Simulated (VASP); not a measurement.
# GdMn with r2SCAN: from relaxation to properties, part 3 of 5

What structure does GdMn take at this level, and what are its properties? The cell is invented: it takes the structure of COD entry 1522842, TbMg (space group 221 there), with all of its atoms replaced by other elements, volume scaled by an estimate. It may not be a known or stable phase. Left out of this account: at least 1 further run (core levels: core levels are not valid at this level).

VASP 6.6.1; r2SCAN, spin-polarised from a ferromagnetic start; plane waves and PAW (Gd, Mn_pv); invented cell.

Still holding for the runs below: The magnetic state follows from one typed start and may not be the lowest. The k-mesh is coarse for a metal. Without U or exact exchange f electrons of an open shell on Gd come out too delocalised, which can shrink the cell and pin f bands at the Fermi level.

So far, moment of the cell, from the last line of the log (μB): step 2 (rough relaxation of the start cell) 11.1. The relaxed cell has a = 3.628 Å (conventional setting).

The structure was built from a prototype and need not be the compound's stable phase.

**4. Density, ELF and potential (r2SCAN)**

The relaxed cell gets a fresh self-consistent run, on a basis set for its own volume, to fix the density and to check the remaining stress.

File INCAR:

```
SYSTEM = GdMn
PREC = Accurate
ENCUT = 450
EDIFF = 1E-06
NELM = 100
ISMEAR = 0
SIGMA = 0.05
LREAL = .FALSE.
ALGO = Normal
METAGGA = R2SCAN
LASPH = .TRUE.
NBANDS = 22
ISPIN = 2
MAGMOM = 7 4
LMAXMIX = 6
LORBIT = 11
LWAVE = .FALSE.
LCHARG = .TRUE.
ISIF = 2
LELF = .TRUE.
LVHAR = .TRUE.
```

File POSCAR:

```
GdMn
1.0
    3.6276730206      0.0000000000      0.0000000000
    0.0000000000      3.6276730206      0.0000000000
    0.0000000000      0.0000000000      3.6276730206
Gd Mn
1 1
Direct
    0.5000000000      0.5000000000      0.5000000000
    0.0000000000      0.0000000000      0.0000000000
```

File KPOINTS:

```
Automatic mesh
0
Gamma
5 5 5
0 0 0
```

Potentials, in the order of the species: Gd and Mn_pv (PBE family, release 64).

Launch:

```bash
> mpirun -np 1 vasp_std
```

The program printed:

```text
[... set-up lines as in an earlier step ...]
 entering main loop
       N       E                     dE             d eps       ncg     rms          rms(c)
DAV:   1     0.155115297917E+03    0.15512E+03   -0.13870E+04  1310   0.614E+03
DAV:   2    -0.321915644375E+02   -0.18731E+03   -0.16879E+03  1170   0.567E+02
DAV:   3    -0.586986511203E+02   -0.26507E+02   -0.25897E+02  1528   0.156E+02
[... 23 lines left out ...]
DAV:  27    -0.557065305171E+02   -0.11005E-04   -0.69508E-05  1634   0.124E-01    0.371E-01
DAV:  28    -0.557065347015E+02   -0.41843E-05   -0.17153E-05  1346   0.113E-01    0.295E-02
DAV:  29    -0.557065290056E+02    0.56958E-05   -0.86700E-06  1336   0.313E-02    0.214E-02
DAV:  30    -0.557065285844E+02    0.42127E-06   -0.13245E-06   764   0.117E-02
 [... a notice as in an earlier step ...]

   1 F= -.55706529E+02 E0= -.55705364E+02  d E =-.232998E-02  mag=    11.0800
```

The job ended after 92 s (1 MPI rank of AMD EPYC 9R45, shared host; peak memory 0.17 GiB).

From OUTCAR (step 4):

```text
  LATTYP: Found a simple cubic cell.
 ALAT       =     3.6276730206

The static configuration has the point symmetry O_h .

 Found     10 irreducible k-points:

   ENCUT  =  450.0 eV  33.07 Ry    5.75 a.u.   6.27  6.27  6.27*2*pi/ulx,y,z

   NELECT =      31.0000    total number of electrons

 E-fermi :   4.3628

 spin component 1
 k-point     1 :       0.0000    0.0000    0.0000
  band No.  band energies     occupation
    ...
     16       0.4974      1.00000
     17       0.4974      1.00000
     18       1.1565      1.00000
     19       1.1565      1.00000
     20       1.1565      1.00000
     21       5.2412      0.00000
     22       5.2412      0.00000

 k-point     2 :       0.2000    0.0000    0.0000
  band No.  band energies     occupation
    ...
     16       0.6621      1.00000
     17       0.7048      1.00000
     18       1.1453      1.00000
     19       1.1453      1.00000
     20       1.2137      1.00000
     21       5.0125      0.00000
     22       5.1407      0.00000

 k-point     3 :       0.4000    0.0000    0.0000
  band No.  band energies     occupation
    ...
     17       1.0727      1.00000
     18       1.1345      1.00000
     19       1.1345      1.00000
     20       1.3061      1.00000
     21       3.2045      1.00000
     22       4.9484      0.00000

 k-point     4 :       0.2000    0.2000    0.0000
  band No.  band energies     occupation
    ...
     16       0.7489      1.00000
     17       0.8981      1.00000
     18       1.0445      1.00000
     19       1.1454      1.00000
     20       1.2447      1.00000
     21       4.9192      0.00000
     22       5.2192      0.00000

  Total        0.0187027      0.0187027      0.0187027     -0.0000000     -0.0000000      0.0000000
  in kB        0.6276690      0.6276690      0.6276690     -0.0000000     -0.0000000      0.0000000
  external PRESSURE =       0.6276690 kB  Pullay stress =       0.0000000 kB

  energy-cutoff  :      450.00
  volume of cell :       47.74
      direct lattice vectors                 reciprocal lattice vectors
     3.627673021  0.000000000  0.000000000     0.275658802  0.000000000  0.000000000
     0.000000000  3.627673021  0.000000000     0.000000000  0.275658802  0.000000000
     0.000000000  0.000000000  3.627673021     0.000000000  0.000000000  0.275658802

 POSITION                                       TOTAL-FORCE (eV/Angst)
 -----------------------------------------------------------------------------------
      1.81384      1.81384      1.81384         0.000000      0.000000      0.000000
      0.00000      0.00000      0.00000         0.000000      0.000000      0.000000
 -----------------------------------------------------------------------------------
    total drift:                                0.000000      0.000000      0.000000

  FREE ENERGIE OF THE ION-ELECTRON SYSTEM (eV)
  ---------------------------------------------------
  free  energy   TOTEN  =       -55.7065285844 eV

  energy  without entropy=      -55.7041986043  energy(sigma->0) =      -55.70536359

[... 6 parts as in an earlier step ...]

[... 10 further parts left out ...]
```

With spin, VASP writes an ELF for each channel.

This step gave:

```
SCF cycles              : 30
free energy (TOTEN)     : -55.7065 eV
energy at zero smearing : -55.7054 eV
pressure                : 0.06277 GPa
```

Valence electrons inside each PAW sphere by angular momentum. Sphere charges, by row:

```
atom  s (e)  p (e)  d (e)  f (e)  tot (e)
 Gd1  2.068  5.616   0.55  6.971    15.21
 Mn2  0.397  6.199   4.84      0    11.44
```

Spin density in the ac plane at fractional y = 0.000, with atoms of Mn within 0.2 Å of it.

Values in e/Å³, 14 rows by 14 columns, each cell a mean:
```
4.8 3.4 1.3 0.3 0.1 0.0 0.0 0.0 0.0 0.0 0.1 0.5 1.8 3.8
2.2 1.6 0.7 0.2 0.1 0.0 0.0 0.0 0.0 0.0 0.1 0.3 0.8 1.8
0.5 0.4 0.2 0.1 0.0 0.0 0.0 0.0 0.0 0.0 0.1 0.1 0.3 0.5
0.1 0.1 0.1 0.0 0.0 0.0 0.0 0.0 0.0 0.0 0.0 0.1 0.1 0.1
0.0 0.0 0.0 0.0 0.0 0.0 0.0 0.0 0.0 0.0 0.0 0.0 0.0 0.0
0.0 0.0 0.0 0.0 0.0 0.0 0.0 0.0 0.0 0.0 0.0 0.0 0.0 0.0
0.0 0.0 0.0 0.0 0.0 0.0 0.0 0.0 0.0 0.0 0.0 0.0 0.0 0.0
0.0 0.0 0.0 0.0 0.0 0.0 0.0 0.0 0.0 0.0 0.0 0.0 0.0 0.0
0.0 0.0 0.0 0.0 0.0 0.0 0.0 0.0 0.0 0.0 0.0 0.0 0.0 0.0
0.1 0.1 0.1 0.0 0.0 0.0 0.0 0.0 0.0 0.0 0.0 0.0 0.1 0.1
0.3 0.2 0.2 0.1 0.0 0.0 0.0 0.0 0.0 0.0 0.0 0.1 0.2 0.3
1.6 1.2 0.5 0.2 0.1 0.0 0.0 0.0 0.0 0.0 0.1 0.2 0.7 1.3
4.2 3.0 1.2 0.2 0.1 0.0 0.0 0.0 0.0 0.0 0.1 0.4 1.6 3.4
6.1 4.2 1.6 0.3 0.1 0.0 0.0 0.0 0.0 0.0 0.1 0.5 2.2 4.8
```
Columns run along a (3.6 Å), rows up along c (3.6 Å). Atoms in or near the plane, at fractional coordinates: Mn at (0.00, 0.00).

ELF of up spins in the ac plane at fractional y = 0.000, with atoms of Mn within 0.2 Å of it. It is the smooth field of the valence electrons, not physical close to the nuclei.

Ten even steps from '_' (0.01) to '@' (0.39), each cell a mean:
```
__--##**++##@@@@%%**++##**::
++**##****%%@@@@@@##++**##**
####****##@@@@@@@@@@##++**##
++++**##@@@@####%%@@@@##++++
****%%@@@@##++==++%%@@@@##**
%%%%@@@@##++::::--++%%@@@@%%
@@@@@@@@**--....::==##@@@@@@
%%@@@@@@##==::..::++##@@@@@@
**##%%@@@@**==--++##@@@@%%##
++++**%%@@@@##**##@@@@##**++
##******%%@@@@@@@@@@##******
**####****%%@@@@@@%%****####
..==##**++##@@@@%%**++##**--
__..**##++**%%@@%%**++##++__
```
Columns run along a (3.6 Å), rows up along c (3.6 Å). Atoms in or near the plane, at fractional coordinates: Mn at (0.00, 0.00).

Electrostatic potential energy in the ac plane at fractional y = 0.000, with atoms of Mn within 0.2 Å of it. With pseudopotentials it is smooth inside the atoms' cores, unlike the true potential.

Ten even steps from '_' (-49 eV) to '@' (4 eV), each cell a mean:
```
____::++%%@@@@@@@@@@%%==..__
....--##%%@@@@@@@@@@%%**--..
====**%%@@@@@@@@@@@@@@%%**==
%%%%%%@@@@@@@@@@@@@@@@@@%%%%
@@@@@@@@@@@@@@@@@@@@@@@@@@@@
@@@@@@@@@@@@@@@@@@@@@@@@@@@@
@@@@@@@@@@@@@@@@@@@@@@@@@@@@
@@@@@@@@@@@@@@@@@@@@@@@@@@@@
@@@@@@@@@@@@@@@@@@@@@@@@@@@@
%%%%@@@@@@@@@@@@@@@@@@@@%%%%
++**##%%@@@@@@@@@@@@@@%%##++
..::==##@@@@@@@@@@@@%%**--::
____::**%%@@@@@@@@@@%%==..__
____..++%%@@@@@@@@@@%%==..__
```
Columns run along a (3.6 Å; values clipped at the 3rd and 97th percentile), rows up along c (3.6 Å). Atoms in or near the plane, at fractional coordinates: Mn at (0.00, 0.00).

In this run the pressure is 0.06 GPa, small enough to go on; single stress components reach 0.06 GPa.

**5. Band structure (r2SCAN)**

The mesh alone shows little of the dispersion and can miss band extrema, so KPOINTS_OPT adds a path through the symmetry points after the self-consistent cycle.

File INCAR:

```
SYSTEM = GdMn
PREC = Accurate
ENCUT = 450
EDIFF = 1E-06
NELM = 100
ISMEAR = 0
SIGMA = 0.05
LREAL = .FALSE.
ALGO = Normal
METAGGA = R2SCAN
LASPH = .TRUE.
NBANDS = 28
ISPIN = 2
MAGMOM = 6.711 4.01
LMAXMIX = 6
LORBIT = 11
LWAVE = .FALSE.
LCHARG = .FALSE.
```

POSCAR is that of step 4.

KPOINTS is that of step 4.

File KPOINTS_OPT:

```
Line mode
16
Line-mode
Reciprocal
  0.00000000   0.00000000   0.00000000 GAMMA
  0.00000000   0.50000000   0.00000000 X

  0.00000000   0.50000000   0.00000000 X
  0.50000000   0.50000000   0.00000000 M

  0.50000000   0.50000000   0.00000000 M
  0.00000000   0.00000000   0.00000000 GAMMA

  0.00000000   0.00000000   0.00000000 GAMMA
  0.50000000   0.50000000   0.50000000 R

  0.50000000   0.50000000   0.50000000 R
  0.00000000   0.50000000   0.00000000 X

  0.50000000   0.50000000   0.00000000 M
  0.50000000   0.50000000   0.50000000 R
```

Launch:

```bash
> mpirun -np 1 vasp_std
```

The program printed:

```text
[... set-up lines as in an earlier step ...]
 entering main loop
       N       E                     dE             d eps       ncg     rms          rms(c)
DAV:   1     0.167868416801E+03    0.16787E+03   -0.12860E+04  1720   0.470E+03
DAV:   2    -0.344577554127E+02   -0.20233E+03   -0.18325E+03  1580   0.531E+02
DAV:   3    -0.592077286818E+02   -0.24750E+02   -0.23969E+02  1792   0.126E+02
DAV:   4    -0.623830205240E+02   -0.31753E+01   -0.31352E+01  2196   0.328E+01
DAV:   5    -0.626159100073E+02   -0.23289E+00   -0.23246E+00  1808   0.105E+01    0.789E+01
DAV:   6    -0.597427986849E+02    0.28731E+01   -0.59388E+01  1432   0.168E+02    0.928E+01
DAV:   7    -0.550057235062E+02    0.47371E+01   -0.31145E+01  1856   0.129E+02    0.553E+01
DAV:   8    -0.562460145443E+02   -0.12403E+01   -0.85302E+00  1564   0.563E+01    0.335E+01
DAV:   9    -0.557092844797E+02    0.53673E+00   -0.51877E+00  1736   0.844E+01    0.261E+01
DAV:  10    -0.557113898402E+02   -0.21054E-02   -0.64785E-01  1808   0.125E+01    0.104E+01
DAV:  11    -0.557157699074E+02   -0.43801E-02   -0.20243E-01  1772   0.385E+00    0.880E+00
DAV:  12    -0.556974861336E+02    0.18284E-01   -0.67922E-02  1552   0.248E+00    0.495E+00
DAV:  13    -0.557053291004E+02   -0.78430E-02   -0.11653E-02  1700   0.101E+00    0.331E+00
DAV:  14    -0.557054617318E+02   -0.13263E-03   -0.22209E-02  1764   0.205E+00    0.145E+00
DAV:  15    -0.557060183461E+02   -0.55661E-03   -0.49101E-03  1960   0.918E-01    0.122E+00
DAV:  16    -0.557061656044E+02   -0.14726E-03   -0.84978E-04  1976   0.205E-01    0.765E-01
DAV:  17    -0.557063485809E+02   -0.18298E-03   -0.26106E-04  1836   0.184E-01    0.302E-01
DAV:  18    -0.557064804912E+02   -0.13191E-03   -0.17020E-04  1840   0.169E-01    0.892E-02
DAV:  19    -0.557065008934E+02   -0.20402E-04   -0.50142E-05  1896   0.566E-02    0.683E-02
DAV:  20    -0.557065082349E+02   -0.73416E-05   -0.35116E-06  1288   0.211E-02    0.430E-02
DAV:  21    -0.557065337601E+02   -0.25525E-04   -0.18021E-05  1684   0.725E-02    0.484E-02
DAV:  22    -0.557065323491E+02    0.14110E-05   -0.15646E-06  1124   0.156E-02    0.136E-02
DAV:  23    -0.557065295447E+02    0.28044E-05   -0.37669E-07   712   0.128E-02    0.393E-03
DAV:  24    -0.557065293315E+02    0.21322E-06   -0.34804E-07   716   0.514E-03
   1 F= -.55706529E+02 E0= -.55705364E+02  d E =-.232998E-02  mag=    11.0800
 Start KPOINTS_OPT (optional k-point list driver)
k-point batch [1-10\96]
       N       E                     dE             ncg
DAV:   1    -0.202781646985E+04   -0.39633E+04     1684
DAV:   2    -0.401498364696E+04   -0.19872E+04     1444
DAV:   3    -0.427075279158E+04   -0.25577E+03     1624
DAV:   4    -0.431029098158E+04   -0.39538E+02     2080
DAV:   5    -0.431226850667E+04   -0.19775E+01     1656
DAV:   6    -0.431254301959E+04   -0.27451E+00     1788
DAV:   7    -0.431255477634E+04   -0.11757E-01     1792
DAV:   8    -0.431255572913E+04   -0.95278E-03     1744
DAV:   9    -0.431255579527E+04   -0.66140E-04     1452
DAV:  10    -0.431255580512E+04   -0.98514E-05     1176
DAV:  11    -0.431255580558E+04   -0.46135E-06      748
[...]
k-point batch [91-96\96]
       N       E                     dE             ncg
DAV:   1     0.314386496732E+04   -0.86416E+04     1004
DAV:   2     0.200376372485E+04   -0.11401E+04      892
DAV:   3     0.185561861416E+04   -0.14815E+03      936
DAV:   4     0.183332742429E+04   -0.22291E+02     1292
DAV:   5     0.183215244809E+04   -0.11750E+01     1016
DAV:   6     0.183195112265E+04   -0.20133E+00     1144
DAV:   7     0.183194222324E+04   -0.88994E-02     1008
DAV:   8     0.183194132835E+04   -0.89489E-03     1144
DAV:   9     0.183194128929E+04   -0.39062E-04      968
DAV:  10     0.183194128440E+04   -0.48877E-05      808
DAV:  11     0.183194128413E+04   -0.27640E-06      624
```

The job ended after 5.8 min (1 MPI rank; peak memory 0.19 GiB).

From OUTCAR (step 5):

```text
   k-points           NKPTS =     10   k-points in BZ     NKDIM =     10   number of bands    NBANDS=     28

   NELECT =      31.0000    total number of electrons

 E-fermi :   4.3629

 spin component 1
 k-point     1 :       0.0000    0.0000    0.0000
  band No.  band energies     occupation
    ...
     16       0.4974      1.00000
     17       0.4974      1.00000
     18       1.1565      1.00000
     19       1.1565      1.00000
     20       1.1565      1.00000
     21       5.2414      0.00000
     22       5.2414      0.00000
     23       9.0400      0.00000
     24       9.0400      0.00000
     25       9.0400      0.00000
    ...

 k-point     2 :       0.2000    0.0000    0.0000
  band No.  band energies     occupation
    ...
     16       0.6621      1.00000
     17       0.7048      1.00000
     18       1.1453      1.00000
     19       1.1453      1.00000
     20       1.2137      1.00000
     21       5.0126      0.00000
     22       5.1409      0.00000
     23       7.3338      0.00000
     24       7.3338      0.00000
     25       8.9932      0.00000
    ...

  Total        0.0192807      0.0192807      0.0192807     -0.0000000     -0.0000000     -0.0000000
  in kB        0.6470651      0.6470651      0.6470651     -0.0000000     -0.0000000     -0.0000000
  external PRESSURE =       0.6470651 kB  Pullay stress =       0.0000000 kB

  FREE ENERGIE OF THE ION-ELECTRON SYSTEM (eV)
  ---------------------------------------------------
  free  energy   TOTEN  =       -55.7065293315 eV

  energy  without entropy=      -55.7041993521  energy(sigma->0) =      -55.70536434

[... 11 parts as in an earlier step ...]

[... 12 further parts left out ...]
```

Spin-orbit coupling is off here; it can split and shift levels that hold much weight on Gd by tenths of an eV or more.

Numbers from this step:

```yaml
scf_cycles: 24
bands: 28
pressure: 0.06471 GPa
```

Spin up. The electronic bands at the labelled points (eV, zero at the Fermi level; # counts the bands kept in this run, so #1 is VASP's band 8):

```
          point    #11    #12    #13    #14    #15   #16   #17   #18
              Γ  -3.21  -3.21  -3.21   0.88   0.88  4.68  4.68  4.68
0.47 of the way  -3.22  -3.22  -3.13   0.46   0.75  2.69  2.69  4.62
              X  -3.23  -3.08  -3.04  -1.86   0.55  1.55  1.55  4.54
0.53 of the way  -3.35  -3.03  -2.04  -1.38   1.20  1.43  2.49  3.84
              M  -3.57  -2.65  -1.92   0.66   0.66  1.20  3.42  3.42
0.53 of the way  -3.34  -3.18  -3.14   0.29   0.85  1.68  2.64  4.00
              Γ  -3.21  -3.21  -3.21   0.88   0.88  4.68  4.68  4.68
0.47 of the way  -3.30  -3.30  -3.30   0.65   0.65  1.69  2.57  2.57
              R  -2.63  -2.63  -1.67  -1.67  -1.67  2.17  6.25  6.25
0.47 of the way  -3.21  -3.16  -2.06  -1.09  -0.13  2.57  3.22  4.17
              X  -3.23  -3.08  -3.04  -1.86   0.55  1.55  1.55  4.54
      jump to M  -3.57  -2.65  -1.92   0.66   0.66  1.20  3.42  3.42
0.53 of the way  -3.49  -2.64  -1.83  -0.85  -0.85  2.82  4.32  5.32
              R  -2.63  -2.63  -1.67  -1.67  -1.67  2.17  6.25  6.25
```

Of the projections kept (Gd, Mn), the largest for each band there, as a share of the weight inside these atoms' spheres; weight between the spheres isn't counted:

```
point      #11      #12      #13      #14      #15      #16      #17      #18
    Γ  Mn 0.99  Mn 0.99  Mn 0.99  Gd 0.65  Gd 0.65  Gd 0.93  Gd 0.93  Gd 0.93
    X  Mn 0.97  Gd 0.61  Mn 0.97  Mn 0.94  Gd 1.00  Gd 0.84  Gd 0.84  Gd 1.00
    M  Mn 0.97  Mn 1.00  Mn 0.89  Mn 0.61  Mn 0.61  Gd 0.60  Gd 0.80  Gd 0.80
    Γ  Mn 0.99  Mn 0.99  Mn 0.99  Gd 0.65  Gd 0.65  Gd 0.93  Gd 0.93  Gd 0.93
    R  Mn 1.00  Mn 1.00  Gd 0.68  Gd 0.68  Gd 0.68  Mn 0.93  Gd 1.00  Gd 1.00
    X  Mn 0.97  Gd 0.61  Mn 0.97  Mn 0.94  Gd 1.00  Gd 0.84  Gd 0.84  Gd 1.00
```

Spin down. The electronic bands at the labelled points (eV, zero at the Fermi level; # counts the bands kept in this run, so #1 is VASP's band 8):

```
          point     #1     #2     #3    #4    #5    #6    #7
              Γ  -5.77  -1.55  -1.55  1.76  1.76  1.76  1.80
0.47 of the way  -4.86  -1.21  -1.10  1.48  1.48  1.65  1.67
              X  -2.76  -2.08  -0.03  0.86  1.33  1.33  1.56
0.53 of the way  -2.42  -1.80   0.05  0.74  1.05  1.08  1.63
              M  -2.85  -1.15   0.75  0.75  0.87  0.87  1.76
0.53 of the way  -4.07  -1.10  -0.64  1.07  1.24  1.49  1.52
              Γ  -5.77  -1.55  -1.55  1.76  1.76  1.76  1.80
0.47 of the way  -3.35  -0.60  -0.60  0.57  0.98  0.98  1.77
              R  -1.16  -1.16  -1.16  1.09  1.09  1.09  1.47
0.47 of the way  -2.01  -0.79  -0.75  0.28  0.86  1.15  1.71
              X  -2.76  -2.08  -0.03  0.86  1.33  1.33  1.56
      jump to M  -2.85  -1.15   0.75  0.75  0.87  0.87  1.76
0.53 of the way  -2.09  -0.54  -0.54  0.12  1.18  1.18  1.68
              R  -1.16  -1.16  -1.16  1.09  1.09  1.09  1.47
```

Of the projections kept (Gd, Mn), the largest for each band there, as a share of the weight inside these atoms' spheres; weight between the spheres isn't counted:

```
point       #1       #2       #3       #4       #5       #6       #7
    Γ  Mn 0.74  Mn 0.64  Mn 0.64  Gd 1.00  Gd 1.00  Gd 1.00  Gd 0.99
    X  Gd 0.62  Mn 0.76  Mn 0.78  Gd 1.00  Gd 0.55  Gd 0.55  Gd 0.82
    M  Mn 0.63  Mn 0.64  Mn 0.80  Mn 0.80  Gd 0.78  Gd 0.78  Gd 1.00
    Γ  Mn 0.74  Mn 0.64  Mn 0.64  Gd 1.00  Gd 1.00  Gd 1.00  Gd 0.99
    R  Gd 0.71  Gd 0.71  Gd 0.71  Mn 0.88  Mn 0.88  Mn 0.88  Gd 0.92
    X  Gd 0.62  Mn 0.76  Mn 0.78  Gd 1.00  Gd 0.55  Gd 0.55  Gd 0.82
```

There is no gap at this level.

**Rerun: too few bands**

The log of the run in step 4 has this warning:

```text
|     Your highest band is occupied at some k-points! Unless you are          |
|     performing a calculation for an insulator or semiconductor, without     |
|     unoccupied bands, you have included TOO FEW BANDS!! Please increase     |
|     the parameter NBANDS in file INCAR to ensure that the highest band      |
|     is unoccupied at all k-points. It is always recommended to include      |
|     a few unoccupied bands to accelerate the convergence of                 |
|     molecular-dynamics runs (even for insulators or semiconductors),        |
|     since the presence of unoccupied bands improves wavefunction            |
|     prediction and helps to suppress 'band-crossings'.                      |
```

With 22 bands, the top one holds electrons at some k points. With no empty band above it, the run can't tell whether further states should hold some too. If they should, the Fermi level and all that follows from it are off.

The rerun has more bands. Changes to INCAR:

```diff
-NBANDS = 22
+NBANDS = 40
```

Started by `mpirun -np 2 vasp_std`, it ends with:

```text
DAV:  21    -0.557065249432E+02    0.19074E-05   -0.32523E-07  1344   0.862E-03    0.785E-03
DAV:  22    -0.557065271323E+02   -0.21891E-05   -0.25446E-07  1160   0.411E-03    0.178E-03
DAV:  23    -0.557065279210E+02   -0.78868E-06   -0.99417E-08  1160   0.344E-03
   1 F= -.55706528E+02 E0= -.55705363E+02  d E =-.232998E-02  mag=    11.0800
```

The runs of the test:

| run | bands | energy (eV) | Fermi energy (eV) | pressure (GPa) | moment of the cell (μB) | wall time |
| --- | --- | --- | --- | --- | --- | --- |
| first run | 22 | -55.7054 | 4.363 | 0.06 | 11.080 | 92 s |
| the same again | 22 | -55.7054 | 4.363 | 0.06 | 11.080 | 1.7 min |
| test | 32 | -55.7054 | 4.363 | 0.07 | 11.080 | 76 s |
| rerun | 40 | -55.7054 | 4.363 | 0.06 | 11.080 | 81 s |

The last step of the series changes these results by at most 0.001 eV, 0.02 GPa and 0.001 μB, which is about how well the rerun is converged in this setting. The warning on the bands is gone from the rerun's log. The first run was on 1 MPI rank of AMD EPYC 9R45 (Zen 5), shared host. The new runs used another build of VASP 6.6.1, on 2 MPI ranks of AMD EPYC (Zen 3) in a virtual machine, shared host.

Other runs of this study shared this setting, and were rerun too:

| run | quantity | first | rerun | wall time, on various hosts |
| --- | --- | --- | --- | --- |
| r2SCAN cell relaxation, first cell vector 3.559 Å, MAGMOM 7 4 | moment of the cell (μB) | 11.080 | 11.081 | 61 s (1 rank) → 64 s (2 ranks) |
| r2SCAN cell relaxation, first cell vector 3.619 Å, MAGMOM 7 4 | lattice constant a (Å) | 3.628 | 3.628 | 2.7 min (1 rank) → 3 min (2 ranks) |
|  | moment of the cell (μB) | 11.080 | 11.080 |  |
| r2SCAN run, first cell vector 3.628 Å, MAGMOM 6.711 4.01 | moment of the cell (μB) | 11.080 | 11.080 | 90 s (1 rank) → 75 s (2 ranks) |

The tabulated results hardly change.

(Part 3 of 5 ends here.)

[Lines on the potential files, build, host, timing and source positions are cut from VASP's logs without a mark.]

[Logs are printed without paths, hosts, clocks, repeated set-up lines and the standing remarks that a program may print on its own settings, such as how far it seeks lower states.]

[Hosts, paths, dates, database ids (printed as entryN), source tags and the programs' standing remarks are cut or masked in the printed files.]

[In band tables of VASP the shares of atoms and orbitals are scaled to a sum of 1 inside the atoms' spheres.]
